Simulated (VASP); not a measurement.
# Si (Fd-3m) in VASP: G0W0 quasiparticle levels with PBE

Aim: the G0W0 quasiparticle levels of Si with PBE.

All numbers are computed with VASP 6.6.1; they aren't measurements. Logs are shortened: lines on timing, memory, paths and dates and some standing lists are left out, and cuts for length are marked.

**1. The crystal as given**

It takes space group Fd-3m (No. 227, cubic). The conventional cell has a = 5.444 Å, b = 5.444 Å, c = 5.444 Å, α = 90.00°, β = 90.00°, γ = 90.00°. Around Si (site symmetry -43m) lie 4 Si at 2.36 Å.

**2. G0W0 quasiparticle levels, PBE**

POSCAR

```
Si
1.0
    0.0000000000      2.7218511865      2.7218511865
    2.7218511865      0.0000000000      2.7218511865
    2.7218511865      2.7218511865      0.0000000000
Si
2
Direct
    0.5000000000      0.5000000000      0.5000000000
    0.7500000000      0.7500000000      0.7500000000
```

INCAR.step1

```
SYSTEM = Si
PREC = Accurate ; ENCUT = 500
EDIFF = 1E-8 ; ISMEAR = 0
SIGMA = 0.01 ; LREAL = .FALSE.
LASPH = .TRUE. ; NELM = 60
ALGO = Normal ; LWAVE = .TRUE.
LCHARG = .FALSE. ; GGA = PE
```

INCAR.step2

```
SYSTEM = Si
PREC = Accurate ; ENCUT = 500
EDIFF = 1E-8 ; ISMEAR = 0
SIGMA = 0.01 ; LREAL = .FALSE.
LASPH = .TRUE. ; NELM = 1
ALGO = Exact ; LWAVE = .TRUE.
LCHARG = .FALSE. ; GGA = PE
NBANDS = 139 ; LOPTICS = .TRUE.
ISTART = 1
```

INCAR.step3

```
SYSTEM = Si
PREC = Accurate ; ENCUT = 500
EDIFF = 1E-8 ; ISMEAR = 0
SIGMA = 0.01 ; LREAL = .FALSE.
LASPH = .TRUE. ; ALGO = EVGW0
LWAVE = .FALSE. ; LCHARG = .FALSE.
GGA = PE ; NELMGW = 1
NBANDS = 139 ; ENCUTGW = 100
NOMEGA = 48 ; PRECFOCK = Fast
ISTART = 1 ; NBANDSGW = 12
```

KPOINTS

```
Automatic mesh
0
G
  5 5 5
  0 0 0
```

Potentials or basis: VASP PAW PBE potentials, release 64 (Si_GW).

Command:

```
$ cat potpaw_PBE.64/Si_GW/POTCAR > POTCAR
$ cp INCAR.step1 INCAR
$ mpirun -np 1 vasp_std > vasp.out
$ cp INCAR.step2 INCAR
$ mpirun -np 1 vasp_std > vasp.out
$ cp INCAR.step3 INCAR
$ mpirun -np 1 vasp_std > vasp.out
```

OUTCAR:

```text
SYSTEM = Si
   PREC = Accurate
   ENCUT = 500
   EDIFF = 1E-8
   ISMEAR = 0
   LREAL = .FALSE.
   LASPH = .TRUE.
   GGA = PE
   NELMGW = 1
   ENCUTGW = 100
   PRECFOCK = Fast
   ISTART = 1

 ion  position               nearest neighbor table
   1  0.500  0.500  0.500-   2 2.36   2 2.36   2 2.36   2 2.36
   2  0.750  0.750  0.750-   1 2.36   1 2.36   1 2.36   1 2.36

  LATTYP: Found a face centered cubic cell.
 ALAT       =     5.4437023730

  Lattice vectors:

 A1 = (   0.0000000000,   2.7218511865,   2.7218511865)
 A2 = (   2.7218511865,   0.0000000000,   2.7218511865)
 A3 = (   2.7218511865,   2.7218511865,   0.0000000000)

Analysis of symmetry for initial positions (statically):
=====================================================================
 Subroutine PRICEL returns:
 Original cell was already a primitive cell.

 Routine SETGRP: Setting up the symmetry group for a
 face centered cubic supercell.

 Subroutine GETGRP returns: Found 48 space group operations
 (whereof 24 operations were pure point group operations)
 out of a pool of 48 trial point group operations.

The static configuration has the point symmetry T_d .
 The point group associated with its full space group is O_h .

Analysis of symmetry for dynamics (positions and initial velocities):
=====================================================================
 Subroutine PRICEL returns:
 Original cell was already a primitive cell.

 Routine SETGRP: Setting up the symmetry group for a
 face centered cubic supercell.

 Subroutine GETGRP returns: Found 48 space group operations
 (whereof 24 operations were pure point group operations)
 out of a pool of 48 trial point group operations.

The dynamic configuration has the point symmetry T_d .
 The point group associated with its full space group is O_h .

 Subroutine INISYM returns: Found 48 space group operations
 (whereof 24 operations are pure point group operations),
 and found     1 'primitive' translations

----------------------------------------------------------------------------------------

                                     Primitive cell

  volume of cell :      40.3295

  direct lattice vectors                    reciprocal lattice vectors
     0.000000000  2.721851186  2.721851186    -0.183698507  0.183698507  0.183698507
     2.721851186  0.000000000  2.721851186     0.183698507 -0.183698507  0.183698507
     2.721851186  2.721851186  0.000000000     0.183698507  0.183698507 -0.183698507

  length of vectors
     3.849278863  3.849278863  3.849278863     0.318175148  0.318175148  0.318175148

  position of ions in fractional coordinates (direct lattice)
     0.500000000  0.500000000  0.500000000
     0.750000000  0.750000000  0.750000000

  ion indices of the primitive-cell ions
   primitive index   ion index
                 1           1
                 2           2

----------------------------------------------------------------------------------------

 KPOINTS: Automatic mesh

Automatic generation of k-mesh.
 Grid dimensions read from file:
 generate k-points for:    5    5    5

 Generating k-lattice:

  Cartesian coordinates                     Fractional coordinates (reciprocal lattice)
    -0.036739701  0.036739701  0.036739701     0.200000000  0.000000000  0.000000000
     0.036739701 -0.036739701  0.036739701     0.000000000  0.200000000  0.000000000
     0.036739701  0.036739701 -0.036739701     0.000000000  0.000000000  0.200000000

  Length of vectors
     0.063635030  0.063635030  0.063635030

  Shift w.r.t. Gamma in fractional coordinates (k-lattice)
     0.000000000  0.000000000  0.000000000

 Subroutine IBZKPT returns following result:
 ===========================================

 Found     10 irreducible k-points:

 Following reciprocal coordinates:
            Coordinates               Weight
  0.000000  0.000000  0.000000      1.000000
  0.200000  0.000000  0.000000      8.000000
  0.400000  0.000000  0.000000      8.000000
  0.200000  0.200000  0.000000      6.000000
  0.400000  0.200000  0.000000     24.000000
 -0.400000  0.200000  0.000000     24.000000
 -0.200000  0.200000  0.000000     12.000000
  0.400000  0.400000  0.000000      6.000000
 -0.400000  0.400000  0.000000     12.000000
 -0.400000  0.400000  0.200000     24.000000
   k-points           NKPTS =     10   k-points in BZ     NKDIM =    125   number of bands    NBANDS=    139
   number of dos      NEDOS =    301   number of ions     NIONS =      2
   total plane-waves  NPLWV =  21952
   dimension x,y,z NGX =    28 NGY =   28 NGZ =   28
   dimension x,y,z NGXF=    56 NGYF=   56 NGZF=   56
   ions per type =               2
   NGX,Y,Z   is equivalent  to a cutoff of  12.09, 12.09, 12.09 a.u.
   NGXF,Y,Z  is equivalent  to a cutoff of  24.19, 24.19, 24.19 a.u.
 SYSTEM =  Si
   PREC   = accura    normal or accurate (medium, high low for compatibility)
   ISTART =      1    job   : 0-new  1-cont  2-samecut
   ICHARG =      0    charge: 1-file 2-atom 10-const
   ISPIN  =      1    spin polarized calculation?
   LNONCOLLINEAR =      F non collinear calculations
   LSORBIT =      F    spin-orbit coupling
   LASPH  =      T    aspherical Exc in radial PAW
   ENCUT  =  500.0 eV  36.75 Ry    6.06 a.u.   7.02  7.02  7.02*2*pi/ulx,y,z
   NELM   =     60;   NELMIN=  2; NELMDL=  0     # of ELM steps
   EDIFF  = 0.1E-07   stopping-criterion for ELM
   LREAL  =      F    real-space projection
   EDIFFG = 0.1E-06   stopping-criterion for IOM
   NSW    =      0    number of steps for IOM
   IBRION =     -1    ionic relax: 0-MD 1-quasi-New 2-CG
   NFREE  =      0    steps in history (QN), initial steepest desc. (CG)
   ISIF   =      0    stress and relaxation
   ISYM   =      3    0-nonsym 1-usesym 2-fastsym
   POTIM  = 0.5000    time-step for ionic-motion
   TEBEG  =    0.0;   TEEND  =   0.0 temperature during run
   PSTRESS=    0.0 pullay stress
   NELECT =       8.0000    total number of electrons
   NUPDOWN=      -1.0000    fix difference up-down
   EMIN   =  10.00;   EMAX   =-10.00  energy-range for DOS
   EFERMI =   0.00;   METHOD = LEGACY
   ISMEAR =     0;   SIGMA  =   0.01  broadening in eV -4-tet -1-fermi 0-gaus
   EFERMI_NEDOS =   21; number of points for ismear=-14 and -15
   IALGO  =     38    algorithm
   IMIX   =      4    mixing-type and parameters
     AMIX     =   0.40;   BMIX     =  1.00
     AMIX_MAG =   1.60;   BMIX_MAG =  1.00
  volume/ion in A,a.u.               =      20.16       136.08
  Fermi-wavevector in a.u.,A,eV,Ry     =   0.954766  1.804247 12.402783  0.911579
  Thomas-Fermi vector in A             =   2.083543
   LORBIT       =      0    0 simple, 1 ext, 2 COOP (PROOUT), +10 PAW based schemes
   GGA     = PE    functional components
   LHFCALC =     T    Hartree Fock is set to
   PRECFOCK=fast      Normal, Fast or Accurate (Low or Medium for compatibility)
   ENCUT4O =  -1.0   cutoff for four orbital integrals eV
   NKREDX  =     1    reduce k-point grid by
   NKREDY  =     1    reduce k-point grid by
   NKREDZ  =     1    reduce k-point grid by
   AEXX    =    1.0000 exact exchange contribution
   HFSCREEN=    0.0000 screening length (either q_TF or 0.3 A-1)
   HFSCREENC=   0.0000 screening length for correlation (either q_TF or 0.3 A-1)
   ENCUTFOCK=  -1.0 apply spherical cutoff to Coloumb kernel
   IVDW    =     0    specifies the selected vdW correction
   LEPSILON=     F    determine dielectric tensor
   LRPA    =     F    only Hartree local field effects (RPA)
   LRPAFORCE           =     F    calculate RPA forces
   ENCUTGW             = 100.0    cutoff for response function in eV
   ENCUTGWSOFT         =  80.0    soft cutoff for Coulomb kernel in GW response function in eV
   ENCUTLF             =  -1.0    cutoff for local field effects
   NELMGW              =     1    number of iterations in solving QP/BSE equation
   NELMHF              =     1    number of iterations in the inner HF iteration
   NKREDLFX            =     1    NKREDLFY  =   1   NKREDLFZ  =   1
 non-spin polarized calculation
 Gauss-broadening in eV      SIGMA  =   0.01
  energy-cutoff  :      500.00
  volume of cell :       40.33
 maximum number of plane-waves:      1032
  NGX = 16; NGY = 16; NGZ = 16
   NGX = 13   NGY = 13   NGZ = 13
 maximum number of plane-waves:        97
 NGX is ok and might be reduce to    14

 QP shifts <psi_nk| G(iteration)W_0 |psi_nk>: iteration 1
 for sc-GW calculations column KS-energies equals QP-energies in previous step
 and V_xc(KS)=  KS-energies - (<T + V_ion + V_H > + <T+V_H+V_ion>^1  + <V_x>^1)

 k-point   1 :       0.0000    0.0000    0.0000
  band No.  KS-energies  QP-energies   sigma(KS)   V_xc(KS)     V^pw_x(r,r')   Z            occupation Imag(sigma)

      1      -6.5052      -6.9329     -11.0995     -10.4429     -17.4813       0.6516       2.0000       1.1921
      2       5.4114       4.9699     -11.9785     -11.3932     -12.8123       0.7542       2.0000       0.0732
      3       5.4114       4.9699     -11.9785     -11.3932     -12.8123       0.7542       2.0000       0.0732
      4       5.4114       4.9699     -11.9785     -11.3932     -12.8123       0.7542       2.0000       0.0732
      5       7.9631       8.1185      -9.8834     -10.0897      -5.6616       0.7527       0.0000      -0.0632
      6       7.9631       8.1185      -9.8834     -10.0897      -5.6616       0.7527       0.0000      -0.0632
      7       7.9631       8.1185      -9.8834     -10.0897      -5.6616       0.7527       0.0000      -0.0632
      8       8.6901       8.9909     -10.6486     -11.0525      -6.0088       0.7445       0.0000      -0.0630
      9      13.1232      13.3317      -9.7104      -9.9895      -4.2010       0.7469       0.0000      -0.2090
     10      13.1232      13.3317      -9.7104      -9.9895      -4.2010       0.7469       0.0000      -0.2090
     11      13.3383      13.1236      -8.0234      -7.7437      -2.6425       0.7676       0.0000      -0.2891
     12      16.6283      16.5440      -8.4445      -8.3314      -2.2597       0.7455       0.0000      -0.6049

 k-point   2 :       0.2000    0.0000    0.0000
  band No.  KS-energies  QP-energies   sigma(KS)   V_xc(KS)     V^pw_x(r,r')   Z            occupation Imag(sigma)

      1      -5.9909      -6.4323     -11.1590     -10.4925     -17.3105       0.6622       2.0000       1.1173
      2       2.4080       1.9212     -11.4837     -10.8134     -13.3856       0.7261       2.0000       0.1244
      3       4.8342       4.3818     -11.7876     -11.1861     -12.7551       0.7522       2.0000       0.0732
      4       4.8342       4.3818     -11.7876     -11.1861     -12.7551       0.7522       2.0000       0.0732
      5       7.6013       7.7530      -9.9738     -10.1744      -5.8012       0.7564       0.0000      -0.0576
      6       8.7604       8.9207     -10.0052     -10.2204      -5.5407       0.7445       0.0000      -0.0754
      7       8.7604       8.9207     -10.0052     -10.2204      -5.5407       0.7445       0.0000      -0.0754
      8      11.3991      11.6014     -10.5563     -10.8329      -5.2978       0.7314       0.0000      -0.1588
      9      12.4559      12.5807      -9.3780      -9.5451      -3.9983       0.7469       0.0000      -0.2058
     10      12.4559      12.5807      -9.3780      -9.5451      -3.9983       0.7469       0.0000      -0.2058
     11      14.5307      14.3445      -8.2063      -7.9601      -2.4755       0.7564       0.0000      -0.3732
     12      16.3266      16.1993      -8.5120      -8.3413      -2.4798       0.7458       0.0000      -0.4826
[... 100 lines left out ...]
      1      -2.6140      -3.0612     -11.5963     -10.9510     -16.2225       0.6930       2.0000       0.6068
      2      -2.0097      -2.4662     -11.5219     -10.8641     -15.8311       0.6941       2.0000       0.5197
      3       1.3733       0.8151     -10.7546      -9.9804     -13.0014       0.7210       2.0000       0.1422
      4       2.8488       2.3096     -11.4372     -10.7030     -13.2274       0.7343       2.0000       0.0966
      5       6.4451       6.4518      -9.0355      -9.0442      -5.1212       0.7703       0.0000      -0.0585
      6       8.5570       8.6175      -9.5022      -9.5824      -5.0668       0.7541       0.0000      -0.0734
      7      13.4661      13.6288     -10.1688     -10.3947      -3.9989       0.7203       0.0000      -0.3476
      8      14.0461      14.2001     -10.2256     -10.4358      -4.3388       0.7327       0.0000      -0.3283
      9      14.0805      14.2381     -10.2856     -10.5033      -3.9465       0.7241       0.0000      -0.3936
     10      14.4605      14.5849      -9.8375     -10.0061      -3.9862       0.7381       0.0000      -0.3523
     11      19.6662      19.7900     -10.3521     -10.5254      -3.1656       0.7145       0.0000      -0.8419
     12      19.7190      19.8987     -10.2633     -10.5109      -3.2258       0.7258       0.0000      -0.9017

 k-point  10 :      -0.4000    0.4000    0.2000
  band No.  KS-energies  QP-energies   sigma(KS)   V_xc(KS)     V^pw_x(r,r')   Z            occupation Imag(sigma)

      1      -3.3743      -3.8311     -11.4885     -10.8275     -16.4621       0.6912       2.0000       0.7213
      2      -1.1382      -1.5929     -11.6568     -11.0037     -15.5332       0.6961       2.0000       0.4002
      3       1.4566       0.9048     -10.7910     -10.0264     -13.0061       0.7218       2.0000       0.1387
      4       2.4377       1.9035     -11.0301     -10.3003     -12.7919       0.7319       2.0000       0.1070
      5       8.7972       8.8810      -9.6697      -9.7814      -5.1830       0.7501       0.0000      -0.0774
      6       9.1813       9.2132      -9.3500      -9.3924      -4.8363       0.7536       0.0000      -0.0839
      7       9.8164       9.9854      -9.8911     -10.1195      -4.9520       0.7402       0.0000      -0.1116
      8      13.1651      13.2882      -9.9204     -10.0892      -4.0393       0.7294       0.0000      -0.2949
      9      13.8297      14.0098     -10.3726     -10.6203      -4.3175       0.7270       0.0000      -0.3431
     10      15.5637      15.7309     -10.1580     -10.3861      -3.8306       0.7328       0.0000      -0.4751
     11      18.6396      18.7967     -10.3409     -10.5579      -3.2934       0.7241       0.0000      -0.7946
     12      19.7927      19.7804      -9.4105      -9.3935      -2.6495       0.7266       0.0000      -0.7930
```

It took 2.6 min on 1 thread of AMD EPYC 9R45 (Zen 5), shared host; peak memory 0.44 GiB.

What came out:

```
Band gap on the k mesh, mean-field level : 0.59 eV, indirect (least direct gap 2.55 eV)
Quasiparticle gap                        : 1.02 eV
Least direct quasiparticle gap           : 3.15 eV
```

Mean-field levels at points of the mesh, in eV from the valence-band top:
| k point | band 2 | band 3 | band 4 | band 5 | band 6 | band 7 |
| --- | --- | --- | --- | --- | --- | --- |
| (0.00, 0.00, 0.00) | 0.00 | 0.00 | 0.00 | 2.55 | 2.55 | 2.55 |

Caveat: screening cutoff and mesh are small and nothing is extrapolated, so the quasiparticle values aren't converged; an odd mesh through Γ misses points on the zone boundary, where band edges often lie.

Checking the settings:

There is a warning in the output of the VASP run above:

```
Automatic setting of frequency mesh for GW failed. Frequency mesh
properly not suitable for determining QP energies. Consider
increasing number of kpoints.
```

The frequency grid, with NOMEGA = 48 and OMEGAMAX left to VASP, is too coarse for a Kohn–Sham gap of 0.59 eV. The warning speaks of k-points, but it appears when OMEGAMAX/NOMEGA is more than about half the Kohn–Sham gap, and a denser frequency grid ends it on the same k mesh.

So the calculation was run again with these lines in the INCAR, all else as before:

```
NOMEGA = 112
OMEGAMAX = 30
```

The warning no longer appears. A third run, with NOMEGA = 208, tests whether that is enough.

|  | first run | second run | third run |
| --- | --- | --- | --- |
| quasiparticle gap (eV) | 1.02 | 1.03 | 1.02 |
| least direct quasiparticle gap (eV) | 3.15 | 3.14 | 3.13 |

Here the coarse grid did little harm: the three values of the gap lie within 0.01 eV, and those of the direct gap within 0.02 eV. That could only be known by checking. The k mesh, the bands and the response cutoff are unchanged, so this says nothing about their convergence.

All runs used VASP 6.6.1, the later ones in a build with local bug fixes that don't change this comparison. The second took 155 s on one core of an Intel Xeon 6975P-C, on a shared host.
